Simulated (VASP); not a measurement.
Crystal: Pt.

```xyz
4
Lattice="1.5794 -5.0102 0.0000 1.5794 5.0102 0.0000 0.0000 0.0000 4.1799" Properties=species:S:1:pos:R:3 pbc="T T T"
Pt    1.5794    4.0282    3.8038
Pt    1.5794   -0.9820    2.4662
Pt    1.5794   -4.0282    0.3762
Pt    1.5794    0.9820    1.7138
```

```yaml
Program: VASP 6.6.1
Task: relaxation of cell and atoms
Functional: PBE
Potentials_or_basis: VASP PAW PBE potentials, release 64 (Pt)
Cutoff: 600 eV
k_mesh: 6 × 6 × 4
Occupations: gaussian, width 0.1 eV
Spin: no spin polarisation
```

At the start: pressure 141.4 GPa; volume 16.54 Å³/atom.

Where does the relaxation end?

Over 29 steps the energy falls by 4395.2 meV/atom and the volume is 16.24 Å³/atom (-1.8 %); space group Fmmm (No. 69, to 0.05 Å).

The path:
```tsv
step	energy change (eV)	largest force (eV/Å)	pressure (GPa)	volume (Å³)
1	0.0000	18.9765	141.38	66.15
2	3.1812	0.9565	-9.05	323.44
3	0.6709	1.0974	-6.90	261.74
4	-0.2433	1.1069	-7.45	234.72
5	-7.1794	0.3897	-20.59	133.42
6	-12.8988	0.1072	-25.57	95.96
7	-14.8118	1.8210	-12.45	80.16
8	-14.8331	2.8267	-4.10	76.42
9	-14.8596	2.3751	-7.92	77.94
10	-14.8588	2.4447	-7.34	77.69
11	-15.9241	1.9121	-2.85	70.59
12	-16.1133	1.2343	10.10	65.43
13	-16.1413	1.4911	5.35	66.84
14	-16.6243	0.1066	5.43	65.52
15	-16.6813	0.7983	7.52	64.87
16	-16.9123	0.4084	-2.65	67.26
17	-16.9249	0.2928	-5.32	68.07
18	-17.0344	0.1816	-2.65	66.90
19	-17.1032	0.1081	1.43	65.48
20	-17.2100	0.2218	1.56	65.12
21	-17.4871	0.4592	4.19	63.91
22	-15.8810	0.6928	33.14	60.70
23	-17.4985	0.4742	4.88	63.73
24	-17.5004	0.4922	5.57	63.58
25	-17.5617	0.3152	-0.09	65.02
26	-17.5633	0.2847	-1.08	65.31
27	-17.5755	0.1875	-0.38	65.07
28	-17.5800	0.0826	0.44	64.83
29	-17.5809	0.0375	-0.12	64.97
```

Final structure:
```cif
data_structure
_symmetry_space_group_name_H-M 'P 1'
_symmetry_Int_Tables_number 1
_cell_length_a 5.2002
_cell_length_b 5.2002
_cell_length_c 4.7436
_cell_angle_alpha 90.000
_cell_angle_beta 90.000
_cell_angle_gamma 149.570
_cell_volume 64.97
loop_
_atom_site_label
_atom_site_type_symbol
_atom_site_fract_x
_atom_site_fract_y
_atom_site_fract_z
_atom_site_occupancy
Pt1 Pt 0.13047 0.86953 0.99966 1
Pt2 Pt 0.63047 0.36953 0.50034 1
Pt3 Pt 0.86953 0.13047 0.00034 1
Pt4 Pt 0.36953 0.63047 0.49966 1
```

Caveat: the k points lie up to 0.40 Å⁻¹ apart in the final cell.

Time and hardware: the PBE cell relaxation behind this (4 atoms in its input) took 15 min (wall time) on one MPI rank of Intel Xeon 6975P-C (Granite Rapids). The command was `mpirun -np 1 vasp_std > vasp.out`. The host was shared with other jobs.

A second look at the settings:

The output of the VASP run above holds a warning:

```
Your highest band is occupied at some k-points! Unless you are
performing a calculation for an insulator or semiconductor, without
unoccupied bands, you have included TOO FEW BANDS!! Please increase
the parameter NBANDS in file INCAR to ensure that the highest band
is unoccupied at all k-points. It is always recommended to include
a few unoccupied bands to accelerate the convergence of
molecular-dynamics runs (even for insulators or semiconductors),
since the presence of unoccupied bands improves wavefunction
prediction and helps to suppress 'band-crossings'.
```

With 24 bands the highest one wasn't always empty. A run without an empty band can't tell whether further states should be occupied, and if they should, its results are off.

So the calculation was run again with this line in the INCAR, and nothing else changed:

```
NBANDS = 34
```

The warning no longer appears.

|  | first run | second run |
| --- | --- | --- |
| relaxed volume per atom (Å³) | 16.24 | 16.24 |
| relaxed length of the first cell vector (Å) | 5.200 | 5.200 |
| relaxed length of the third cell vector (Å) | 4.744 | 4.743 |

Here the values hardly move, which could only be known by checking.

Both runs used VASP 6.6.1, the later one in a build with local bug fixes. The second took 19 min on one core of an Intel Xeon 6975P-C, on a shared host.
